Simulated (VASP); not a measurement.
Crystal: MgO.

```xyz
2
Lattice="2.9380 0.0000 0.0000 -1.4690 2.5444 0.0000 0.0000 0.0000 2.6395" Properties=species:S:1:pos:R:3 pbc="T T T"
Mg    0.0000    0.0000    0.0000
O     0.0000    1.6963    1.3197
```

This cell differs from its parent crystal: strain +0.000 along x and y, -0.015 along z.

Base run:

- Program: VASP 6.6.1
- Functional: LDA
- Potentials or basis: VASP PAW LDA potentials, release 64 (Mg_sv, O)
- Cutoff: 600 eV
- k mesh: 9 × 9 × 8
- Occupations: gaussian, width 0.05 eV
- Spin: no spin polarisation

Its results: band gap on the k mesh 2.99 eV, indirect (least direct gap 3.37 eV); pressure -7.0 GPa.

The run is repeated on the same cell with these changes: potentials or basis from VASP PAW LDA potentials, release 64 (Mg_sv, O) to VASP PAW LDA potentials, release 64 (Mg, O); cutoff from 600 eV to 520 eV; further incar settings from ALGO = Normal; EDIFF = 1e-06; NBANDS = 15 to ALGO = Normal; EDIFF = 1e-06; NBANDS = 11; valence electrons from 16 to 8. What comes out?

Band gap on the k mesh 2.97 eV, indirect (least direct gap 3.35 eV); pressure -8.8 GPa.

Caveats: the cutoff is under 1.25 times the usual one of these potentials, so pressure, stress and relaxed cells hold a basis-set (Pulay) error (some runs).

A k mesh can miss the band edges.

Follow-up:

There is a fault in the input of one of the VASP runs behind these results (MgO, LDA, 9×9×8 mesh, Mg_sv). ENCUT = 600 eV leaves little margin over the default cutoff (ENMAX) of the Mg_sv potential. An incomplete basis shows most in the stress, where it acts as a false pressure (Pulay stress), and so also in a relaxed cell. The usual choice for stresses is about 1.3 times the largest ENMAX.

The run was repeated with this line in the INCAR, all else as before:

```
ENCUT = 650
```

|  | first run | second run |
| --- | --- | --- |
| pressure (GPa) | -6.99 | -7.32 |
| gap on the k mesh (eV) | 2.99 | 2.99 |

With the change the pressure falls by 0.33 GPa. As far as this setting goes, the second run's values are the better ones. The other settings and the input cell are as before, and weren't tested.

Both runs used VASP 6.6.1, the later one in a build with local bug fixes that don't change this comparison. The second took 6.9 s on one core of an Intel Xeon 6975P-C, on a shared host.

Launch command of the runs:

```sh
mpirun -np 1 vasp_std > vasp.out
```
